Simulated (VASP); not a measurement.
# GeSb2Te4 (P4/mmm) in VASP: a series of runs

One composition, GeSb2Te4, is run at these levels: PBE; tasks: relaxation of cell and atoms.

Everything below comes from runs of VASP 6.6.1. Logs are shortened: lines on timing, memory, paths and dates and some standing lists are left out, and cuts for length are marked.

### Step 1. The structure

The structure is tetragonal, space group P4/mmm (No. 123). Conventional cell: a = 8.402 Å, b = 8.402 Å, c = 3.122 Å, α = 90.00°, β = 90.00°, γ = 90.00°. Ge (site symmetry 4/mmm) is surrounded by 4 Te at 2.99 Å and 2 Ge at 3.12 Å. Sb (site symmetry mmm) is surrounded by 2 Sb at 3.12 Å and 8 Te at 3.36 Å. Te (site symmetry m2m) is surrounded by 1 Ge at 2.99 Å and 2 Te at 3.12 Å and 4 Sb at 3.36 Å.

The cell was built by a generator and needn't be a form met in nature.

### Step 2. Relaxation of cell and atoms, PBE

File INCAR:

```
PREC = Accurate
ENCUT = 520
EDIFF = 1E-6
ISMEAR = 0
SIGMA = 0.1
LREAL = False
LASPH = True
NELM = 120
ALGO = Normal
ISIF = 3
LWAVE = False
LCHARG = False
GGA = PE
IBRION = 2
NSW = 90
EDIFFG = -0.01
KPAR = 4
```

File KPOINTS:

```
Automatic mesh
0
Gamma
  4 4 10
```

File POSCAR:

```
GeSb2Te4
1.0
    8.4020000000      0.0000000000      0.0000000000
    0.0000000000      8.4020000000      0.0000000000
    0.0000000000      0.0000000000      3.1220000000
Ge Sb Te
1 2 4
Direct
    0.0000000000      0.0000000000      0.0000000000
    0.0000000000      0.5000000000      0.5000000000
    0.5000000000      0.0000000000      0.5000000000
    0.7481552000      0.7481552000      0.0000000000
    0.2518448000      0.2518448000      0.0000000000
    0.7481552000      0.2518448000      0.0000000000
    0.2518448000      0.7481552000      0.0000000000
```

Potentials or basis: VASP PAW PBE potentials, release 64 (Ge_d, Sb, Te).

On the command line:

```bash
cat potpaw_PBE.64/Ge_d/POTCAR potpaw_PBE.64/Sb/POTCAR potpaw_PBE.64/Te/POTCAR > POTCAR
mpirun -np 4 vasp_std > vasp.out
```

OUTCAR:

```text
PREC = Accurate
   ENCUT = 520
   EDIFF = 1E-6
   ISMEAR = 0
   LREAL = False
   LASPH = True
   NELM = 120
   ISIF = 3
   GGA = PE
   IBRION = 2
   NSW = 90
   EDIFFG = -0.01

 ion  position               nearest neighbor table
   1  0.000  0.000  0.000-   4 2.99   5 2.99   6 2.99   7 2.99
   2  0.000  0.500  0.500-   4 3.36   5 3.36   6 3.36   7 3.36   4 3.36   5 3.36   6 3.36   7 3.36

   3  0.500  0.000  0.500-   4 3.36   5 3.36   6 3.36   7 3.36   4 3.36   5 3.36   6 3.36   7 3.36

   4  0.748  0.748  0.000-   1 2.99   2 3.36   3 3.36   2 3.36   3 3.36
   5  0.252  0.252  0.000-   1 2.99   2 3.36   3 3.36   2 3.36   3 3.36
   6  0.748  0.252  0.000-   1 2.99   2 3.36   3 3.36   2 3.36   3 3.36
   7  0.252  0.748  0.000-   1 2.99   2 3.36   3 3.36   2 3.36   3 3.36

  LATTYP: Found a simple tetragonal cell.
 ALAT       =     8.4020000000
 C/A-ratio  =     0.3715781957

  Lattice vectors:

 A1 = (   8.4020000000,   0.0000000000,   0.0000000000)
 A2 = (   0.0000000000,   8.4020000000,   0.0000000000)
 A3 = (   0.0000000000,   0.0000000000,   3.1220000000)

Analysis of symmetry for initial positions (statically):
=====================================================================
 Subroutine PRICEL returns:
 Original cell was already a primitive cell.

 Routine SETGRP: Setting up the symmetry group for a
 simple tetragonal supercell.

 Subroutine GETGRP returns: Found 16 space group operations
 (whereof 16 operations were pure point group operations)
 out of a pool of 16 trial point group operations.

The static configuration has the point symmetry D_4h.

Analysis of symmetry for dynamics (positions and initial velocities):
=====================================================================
 Subroutine PRICEL returns:
 Original cell was already a primitive cell.

 Routine SETGRP: Setting up the symmetry group for a
 simple tetragonal supercell.

 Subroutine GETGRP returns: Found 16 space group operations
 (whereof 16 operations were pure point group operations)
 out of a pool of 16 trial point group operations.

The dynamic configuration has the point symmetry D_4h.

 Subroutine INISYM returns: Found 16 space group operations
 (whereof 16 operations are pure point group operations),
 and found     1 'primitive' translations

[... 125 lines left out ...]
  volume/ion in A,a.u.               =      31.48       212.47
  Fermi-wavevector in a.u.,A,eV,Ry     =   0.984969  1.861321 13.199877  0.970164
  Thomas-Fermi vector in A             =   2.116241
   LORBIT       =      0    0 simple, 1 ext, 2 COOP (PROOUT), +10 PAW based schemes
   GGA     = PE    functional components
   LHFCALC =     F    Hartree Fock is set to
   AEXX    =    0.0000 exact exchange contribution
   IVDW    =     0    specifies the selected vdW correction
   LEPSILON=     F    determine dielectric tensor
   LRPA    =     F    only Hartree local field effects (RPA)
 conjugate gradient relaxation of ions
 non-spin polarized calculation
 Gauss-broadening in eV      SIGMA  =   0.10
  energy-cutoff  :      520.00
  volume of cell :      220.39
 maximum number of plane-waves:      5964
 NGX is ok and might be reduce to    64
   NGX = 31   NGY = 31   NGZ = 11

--------------------------------------- Ionic step        1  -------------------------------------------

 number of electron      48.0000023 magnetization

 Free energy of the ion-electron system (eV)
  ---------------------------------------------------
  ext. energy  EPLUGINS =         0.00000000
  ---------------------------------------------------
  free energy    TOTEN  =       -23.98693271 eV

  energy without entropy =      -23.96771512  energy(sigma->0) =      -23.97732391

------------------------ aborting loop because EDIFF is reached ----------------------------------------

  FORCE on cell =-STRESS in cart. coord.  units (eV):
  Direction    XX          YY          ZZ          XY          YZ          ZX
  --------------------------------------------------------------------------------------
  -------------------------------------------------------------------------------------
  Total       -1.0804576     -1.0804576      1.8740486      0.0000000      0.0000000      0.0000000
  in kB       -7.8545275     -7.8545275     13.6236407      0.0000000      0.0000000      0.0000000
  external PRESSURE =      -0.6951381 kB  Pullay stress =       0.0000000 kB
[... 104 lines left out ...]
  FREE ENERGIE OF THE ION-ELECTRON SYSTEM (eV)
  ---------------------------------------------------
  free  energy   TOTEN  =       -24.0053686652 eV

  energy  without entropy=      -23.9826037808  energy(sigma->0) =      -23.99398622

[... ionic steps 4 to 8 ...]

--------------------------------------- Ionic step        9  -------------------------------------------

 number of electron      48.0000014 magnetization

------------------------ aborting loop because EDIFF is reached ----------------------------------------
[... 77 lines left out ...]
--------------------------------------- Ionic step       11  -------------------------------------------

 number of electron      48.0000016 magnetization

 Free energy of the ion-electron system (eV)
  ---------------------------------------------------
  ext. energy  EPLUGINS =         0.00000000
  ---------------------------------------------------
  free energy    TOTEN  =       -24.01234304 eV

  energy without entropy =      -23.98916591  energy(sigma->0) =      -24.00075448

 E-fermi :   6.2863     XC(G=0):  -9.3436

 val. band max:        6.2821652240   @ k =   0.2500   0.0000   0.1000
 cond. band min:       6.2875309601   @ k =   0.5000   0.0000   0.5000
 fundamental gap:      0.0053657361
 Fermi energy:         6.2863350519

 k-point     1 :       0.0000    0.0000    0.0000
  band No.  band energies     occupation
      1     -18.5388      2.00000
      2     -18.5332      2.00000
      3     -18.5205      2.00000
      4     -18.4943      2.00000
      5     -18.4943      2.00000
      6      -7.0486      2.00000
[... 733 lines left out ...]
     27       6.6309      0.00000
     28       7.0515      0.00000

 [... further k-points ...]

------------------------ aborting loop because EDIFF is reached ----------------------------------------

  FORCE on cell =-STRESS in cart. coord.  units (eV):
  Direction    XX          YY          ZZ          XY          YZ          ZX
  --------------------------------------------------------------------------------------
  -------------------------------------------------------------------------------------
  Total        0.0215543      0.0215543     -0.0479711      0.0000000      0.0000000     -0.0000000
  in kB        0.1592116      0.1592116     -0.3543399      0.0000000      0.0000000     -0.0000000
  external PRESSURE =      -0.0119722 kB  Pullay stress =       0.0000000 kB
[... 22 lines left out ...]
  FREE ENERGIE OF THE ION-ELECTRON SYSTEM (eV)
  ---------------------------------------------------
  free  energy   TOTEN  =       -24.0123430433 eV

  energy  without entropy=      -23.9891659118  energy(sigma->0) =      -24.00075448

 reached required accuracy - stopping structural energy minimisation
```

Run time: 4.2 min. Hardware: 4 MPI ranks of Intel Xeon 6975P-C (Granite Rapids), shared host; peak memory 0.48 GiB.

Results:

| Quantity | Value |
| --- | --- |
| Free energy | -24.0123 eV |
| Relaxed volume | 30.99 Å³/atom |
| Relaxed cell | a = 8.277 Å, b = 8.277 Å, c = 3.166 Å, α = 90.00°, β = 90.00°, γ = 90.00° |
| Space group after relaxing (to 0.05 Å) | P4/mmm (No. 123) |
| Energy gained by relaxing | 3.6 meV/atom |
| Ionic steps | 11 |
| Pressure after relaxing | 0.0 GPa |
| Band gap on the k mesh | none (metal or under the smearing width) |

Forces in eV/Å, atoms in the order of the input:
```
Ge   0.000  0.000  0.000
Sb   0.000  0.000  0.000
Sb   0.000  0.000  0.000
Te  -0.001 -0.001  0.000
Te   0.001  0.001  0.000
Te  -0.001  0.001  0.000
Te   0.001 -0.001  0.000
```

Step by step:
| step | energy change (eV) | largest force (eV/Å) | pressure (GPa) | volume (Å³) |
| --- | --- | --- | --- | --- |
| 1 | 0.0000 | 0.0131 | -0.07 | 220.39 |
| 2 | -0.0184 | 0.0648 | -0.27 | 219.93 |
| 3 | -0.0184 | 0.0628 | -0.26 | 219.94 |
| 4 | -0.0204 | 0.0768 | 0.03 | 218.29 |
| 5 | -0.0205 | 0.0804 | 0.12 | 217.89 |
| 6 | -0.0221 | 0.0675 | 0.10 | 217.62 |
| 7 | -0.0249 | 0.0284 | 0.09 | 216.79 |
| 8 | -0.0218 | 0.0514 | 0.07 | 215.15 |
| 9 | -0.0253 | 0.0093 | 0.09 | 216.38 |
| 10 | -0.0252 | 0.0059 | -0.15 | 217.51 |
| 11 | -0.0254 | 0.0020 | 0.00 | 216.91 |

Final structure:
```cif
data_structure
_symmetry_space_group_name_H-M 'P 1'
_symmetry_Int_Tables_number 1
_cell_length_a 8.2774
_cell_length_b 8.2774
_cell_length_c 3.1658
_cell_angle_alpha 90.000
_cell_angle_beta 90.000
_cell_angle_gamma 90.000
_cell_volume 216.91
loop_
_atom_site_label
_atom_site_type_symbol
_atom_site_fract_x
_atom_site_fract_y
_atom_site_fract_z
_atom_site_occupancy
Ge1 Ge 0.00000 0.00000 0.00000 1
Sb1 Sb 0.00000 0.50000 0.50000 1
Sb2 Sb 0.50000 0.00000 0.50000 1
Te1 Te 0.74515 0.74515 0.00000 1
Te2 Te 0.25485 0.25485 0.00000 1
Te3 Te 0.74515 0.25485 0.00000 1
Te4 Te 0.25485 0.74515 0.00000 1
```

### Step 3. Relaxation of cell and atoms, PBE

This run uses another cell than the first one, of 30.99 Å³/atom, 0.984 times its volume.

INCAR: that of step 2 with these lines changed.

```diff
@@ -2,3 +2,3 @@
 ENCUT = 520
-EDIFF = 1E-6
+EDIFF = 1E-7
 ISMEAR = 0
@@ -14,4 +14,5 @@
 IBRION = 2
-NSW = 90
-EDIFFG = -0.01
+NSW = 60
+EDIFFG = -0.005
+POTIM = 0.3
 KPAR = 4
```

KPOINTS is that of step 2.

File POSCAR:

```
GeSb2Te4                                
1.0
    8.2773589021      0.0000000000      0.0000000000
   -0.0000000000      8.2773589021     -0.0000000000
    0.0000000000      0.0000000000      3.1658224696
  Ge              Sb              Te            
     1     2     4
Direct
     0.0000000000000000    0.0000000000000000    0.0000000000000000
     0.0000000000000000    0.5000000000000000    0.5000000000000000
     0.5000000000000000    0.0000000000000000    0.5000000000000000
     0.7451471800561360    0.7451471800561360    0.0000000000000000
     0.2548528199438639    0.2548528199438639    0.0000000000000000
     0.7451471800561360    0.2548528199438639    0.0000000000000000
     0.2548528199438639    0.7451471800561360    0.0000000000000000
```

Potentials or basis: VASP PAW PBE potentials, release 64 (Ge_d, Sb, Te).

On the command line:

```bash
cat potpaw_PBE.64/Ge_d/POTCAR potpaw_PBE.64/Sb/POTCAR potpaw_PBE.64/Te/POTCAR > POTCAR
mpirun -np 4 vasp_std > vasp.out
```

OUTCAR:

```text
PREC = Accurate
   ENCUT = 520
   EDIFF = 1E-7
   ISMEAR = 0
   LREAL = False
   LASPH = True
   NELM = 120
   ISIF = 3
   GGA = PE
   IBRION = 2
   NSW = 60
   EDIFFG = -0.005
   POTIM = 0.3

 ion  position               nearest neighbor table
   1  0.000  0.000  0.000-   4 2.98   5 2.98   6 2.98   7 2.98
   2  0.000  0.500  0.500-   4 3.33   5 3.33   6 3.33   7 3.33   4 3.33   5 3.33   6 3.33   7 3.33

   3  0.500  0.000  0.500-   4 3.33   5 3.33   6 3.33   7 3.33   4 3.33   5 3.33   6 3.33   7 3.33

   4  0.745  0.745  0.000-   1 2.98   2 3.33   3 3.33   2 3.33   3 3.33
   5  0.255  0.255  0.000-   1 2.98   2 3.33   3 3.33   2 3.33   3 3.33
   6  0.745  0.255  0.000-   1 2.98   2 3.33   3 3.33   2 3.33   3 3.33
   7  0.255  0.745  0.000-   1 2.98   2 3.33   3 3.33   2 3.33   3 3.33

  LATTYP: Found a simple tetragonal cell.
 ALAT       =     8.2773589021
 C/A-ratio  =     0.3824677058

  Lattice vectors:

 A1 = (   8.2773589021,   0.0000000000,   0.0000000000)
 A2 = (   0.0000000000,   8.2773589021,   0.0000000000)
 A3 = (   0.0000000000,   0.0000000000,   3.1658224696)

Analysis of symmetry for initial positions (statically):
=====================================================================
 Subroutine PRICEL returns:
 Original cell was already a primitive cell.

 Routine SETGRP: Setting up the symmetry group for a
 simple tetragonal supercell.

 Subroutine GETGRP returns: Found 16 space group operations
 (whereof 16 operations were pure point group operations)
 out of a pool of 16 trial point group operations.

The static configuration has the point symmetry D_4h.

Analysis of symmetry for dynamics (positions and initial velocities):
=====================================================================
 Subroutine PRICEL returns:
 Original cell was already a primitive cell.

[... 199 lines left out ...]
    total drift:                                0.000000      0.000000     -0.000000

  FREE ENERGIE OF THE ION-ELECTRON SYSTEM (eV)
  ---------------------------------------------------
  free  energy   TOTEN  =       -24.0122072796 eV

  energy  without entropy=      -23.9890308797  energy(sigma->0) =      -24.00061908

--------------------------------------- Ionic step        2  -------------------------------------------

 number of electron      48.0000016 magnetization

 Free energy of the ion-electron system (eV)
  ---------------------------------------------------
  ext. energy  EPLUGINS =         0.00000000
  ---------------------------------------------------
  free energy    TOTEN  =       -24.01221825 eV

  energy without entropy =      -23.98903109  energy(sigma->0) =      -24.00062467

 E-fermi :   6.2882     XC(G=0):  -9.3444

 val. band max:        6.2836045010   @ k =   0.2500   0.0000   0.1000
 cond. band min:       6.2893869757   @ k =   0.5000   0.0000   0.5000
 fundamental gap:      0.0057824747
 Fermi energy:         6.2882106193

 k-point     1 :       0.0000    0.0000    0.0000
  band No.  band energies     occupation
      1     -18.5369      2.00000
      2     -18.5313      2.00000
      3     -18.5185      2.00000
      4     -18.4923      2.00000
      5     -18.4923      2.00000
      6      -7.0480      2.00000
[... 733 lines left out ...]
     27       6.6331      0.00000
     28       7.0524      0.00000

 [... further k-points ...]

------------------------ aborting loop because EDIFF is reached ----------------------------------------

  FORCE on cell =-STRESS in cart. coord.  units (eV):
  Direction    XX          YY          ZZ          XY          YZ          ZX
  --------------------------------------------------------------------------------------
  -------------------------------------------------------------------------------------
  Total        0.0140034      0.0140034     -0.0133108      0.0000000      0.0000000     -0.0000000
  in kB        0.1034552      0.1034552     -0.0983383      0.0000000      0.0000000     -0.0000000
  external PRESSURE =       0.0361907 kB  Pullay stress =       0.0000000 kB

 VOLUME and BASIS-vectors are now :
 -----------------------------------------------------------------------------
  energy-cutoff  :      520.00
  volume of cell :      216.87
      direct lattice vectors                 reciprocal lattice vectors
     8.277602469  0.000000000  0.000000000     0.120807928  0.000000000  0.000000000
     0.000000000  8.277602469  0.000000000     0.000000000  0.120807928  0.000000000
    -0.000000000  0.000000000  3.165058159    -0.000000000  0.000000000  0.315949960

 POSITION                                       TOTAL-FORCE (eV/Angst)
 -----------------------------------------------------------------------------------
      0.00000      0.00000      0.00000        -0.000000      0.000000      0.000000
     -0.00000      4.13880      1.58253         0.000000      0.000000      0.000000
      4.13880      0.00000      1.58253         0.000000      0.000000      0.000000
      6.16799      6.16799      0.00000        -0.000999     -0.000999     -0.000000
      2.10961      2.10961      0.00000         0.000999      0.000999      0.000000
      6.16799      2.10961      3.16506        -0.000999      0.000999     -0.000000
      2.10961      6.16799      0.00000         0.000999     -0.000999      0.000000
 -----------------------------------------------------------------------------------
    total drift:                               -0.000000      0.000000     -0.000000

  FREE ENERGIE OF THE ION-ELECTRON SYSTEM (eV)
  ---------------------------------------------------
  free  energy   TOTEN  =       -24.0122182516 eV

  energy  without entropy=      -23.9890310919  energy(sigma->0) =      -24.00062467

 reached required accuracy - stopping structural energy minimisation
```

It took 58 s on 4 MPI ranks of Intel Xeon 6975P-C (Granite Rapids), shared host; peak memory 0.47 GiB.

What came out:

| Quantity | Value |
| --- | --- |
| Free energy | -24.0122 eV |
| Relaxed volume | 30.98 Å³/atom |
| Relaxed cell | a = 8.278 Å, b = 8.278 Å, c = 3.165 Å, α = 90.00°, β = 90.00°, γ = 90.00° |
| Space group after relaxing (to 0.05 Å) | P4/mmm (No. 123) |
| Energy gained by relaxing | 0.0 meV/atom |
| Ionic steps | 2 |
| Pressure after relaxing | 0.0 GPa |
| Band gap on the k mesh | none (metal or under the smearing width) |

Final structure:
```yaml
crystal:
  lattice:
    - [8.27760, 0.00000, 0.00000]
    - [0.00000, 8.27760, 0.00000]
    - [0.00000, 0.00000, 3.16506]
  atoms:
    - { symbol: Ge, position: [0.00000, 0.00000, 0.00000] }
    - { symbol: Sb, position: [0.00000, 0.50000, 0.50000] }
    - { symbol: Sb, position: [0.50000, 0.00000, 0.50000] }
    - { symbol: Te, position: [0.74514, 0.74514, 0.00000] }
    - { symbol: Te, position: [0.25486, 0.25486, 0.00000] }
    - { symbol: Te, position: [0.74514, 0.25486, 0.00000] }
    - { symbol: Te, position: [0.25486, 0.74514, 0.00000] }
```

Spin-orbit coupling is left out, which matters for the levels of Sb, Te.

The «fundamental gap» in VASP's log is the distance between the sampled levels on either side of the Fermi energy, which even a metal has on a finite mesh.

Checking the settings:

The output of the VASP runs behind these results holds a warning:

```
Your highest band is occupied at some k-points! Unless you are
performing a calculation for an insulator or semiconductor, without
unoccupied bands, you have included TOO FEW BANDS!! Please increase
the parameter NBANDS in file INCAR to ensure that the highest band
is unoccupied at all k-points. It is always recommended to include
a few unoccupied bands to accelerate the convergence of
molecular-dynamics runs (even for insulators or semiconductors),
since the presence of unoccupied bands improves wavefunction
prediction and helps to suppress 'band-crossings'.
```

With so few bands the highest one wasn't always empty. A run without an empty band can't tell whether further states should be occupied, and if they should, its results are off.

The runs in the next table were repeated with the change shown and all else as before. The warning no longer appears.

| run | change | quantity | first run | second run |
| --- | --- | --- | --- | --- |
| GeSb2Te4, PBE, 4×4×10 mesh, input cell of 31.48 Å³ per atom | NBANDS default → 40 | relaxed volume per atom (Å³) | 30.99 | 30.98 |
| GeSb2Te4, PBE, 4×4×10 mesh, input cell of 30.99 Å³ per atom | NBANDS default → 40 | energy per atom, σ → 0 (eV) | -3.4287 | -3.4286 |

The values in the table hardly move, which could only be known by checking.

All runs used VASP 6.6.1, the later ones in a build with local bug fixes. The second runs took 6.3 min to 17 min each on one core of an Intel Xeon, on a shared host.
